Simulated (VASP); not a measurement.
Wanted: the native input for a VASP 6.6.1 run.

| Quantity | Value |
| --- | --- |
| Task | single point |
| Functional | LDA |
| Potentials or basis | VASP PAW LDA potentials, release 64 (Mg_sv, O) |
| Cutoff | 600 eV |
| k mesh | 10 × 10 × 10 |
| Occupations | gaussian, width 0.05 eV |
| Spin | no spin polarisation |
| Dipole correction | no |
| Further INCAR settings | ALGO = Normal; EDIFF = 1e-06; NBANDS = 15 |

The structure of MgO lies in POSCAR:

```
MgO
1.0
   -0.1067575000      2.1351500000      2.1351500000
    2.1351500000     -0.1067575000      2.1351500000
    2.0283925000      2.0283925000      0.0000000000
Mg O
1 1
Direct
    0.0000000000      0.0000000000      0.0000000000
    0.5000000000      0.5000000000      0.5000000000
```

This cell differs from its parent crystal: strain -0.1000 x Voigt [0, 0, 0, 0, 0, 1].

One way to write it, as run:

INCAR

```
SYSTEM = MgO
ALGO = Normal
EDIFF = 1E-6
ENCUT = 600
GGA_COMPAT = .FALSE.
ISIF = 2
ISMEAR = 0
LASPH = .TRUE.
LCHARG = .FALSE.
LREAL = .FALSE.
LWAVE = .FALSE.
NBANDS = 15
NELM = 120
PREC = Accurate
SIGMA = 0.05
```

KPOINTS

```
k-points
0
G
  10 10 10
  0 0 0
```

Potentials or basis: VASP PAW LDA potentials, release 64 (Mg_sv, O).

Launch:

```sh
$ cat potpaw_LDA.64/Mg_sv/POTCAR potpaw_LDA.64/O/POTCAR > POTCAR
$ mpirun -np 1 vasp_std > vasp.out
```

Results of the run:

```yaml
Pressure: -11.0 GPa
Band_gap_on_the_k_mesh: 3.80 eV, direct
```

Caveat: the cell differs from its parent crystal (strain -0.1000 x Voigt [0, 0, 0, 0, 0, 1]); the cutoff is under 1.25 times the usual one of these potentials, so pressure, stress and relaxed cells hold a basis-set (Pulay) error.

Run time: 15 s on 1 thread of Intel(R) Xeon(R) 6975P-C (Granite Rapids), on a shared host, peak memory 0.16 GiB.

Checking the settings:

A setting needs another look in the VASP run above. ENCUT = 600 eV leaves little margin over the default cutoff (ENMAX) of the Mg_sv potential. An incomplete basis shows most in the stress, where it acts as a false pressure (Pulay stress), and so also in a relaxed cell. The usual choice for stresses is about 1.3 times the largest ENMAX.

So the calculation was run again with this line in the INCAR, all else as before:

```
ENCUT = 650
```

|  | first run | second run |
| --- | --- | --- |
| pressure (GPa) | -11.02 | -11.37 |
| gap on the k mesh (eV) | 3.80 | 3.79 |

With the change the pressure falls by 0.35 GPa. As far as this setting goes, the second run's values are the better ones. The other settings and the input cell are as before, and weren't tested.

Both runs used VASP 6.6.1, the later one in a build with local bug fixes that don't change this comparison. The second took 30 s on one core of an Intel Xeon 6975P-C, on a shared host.
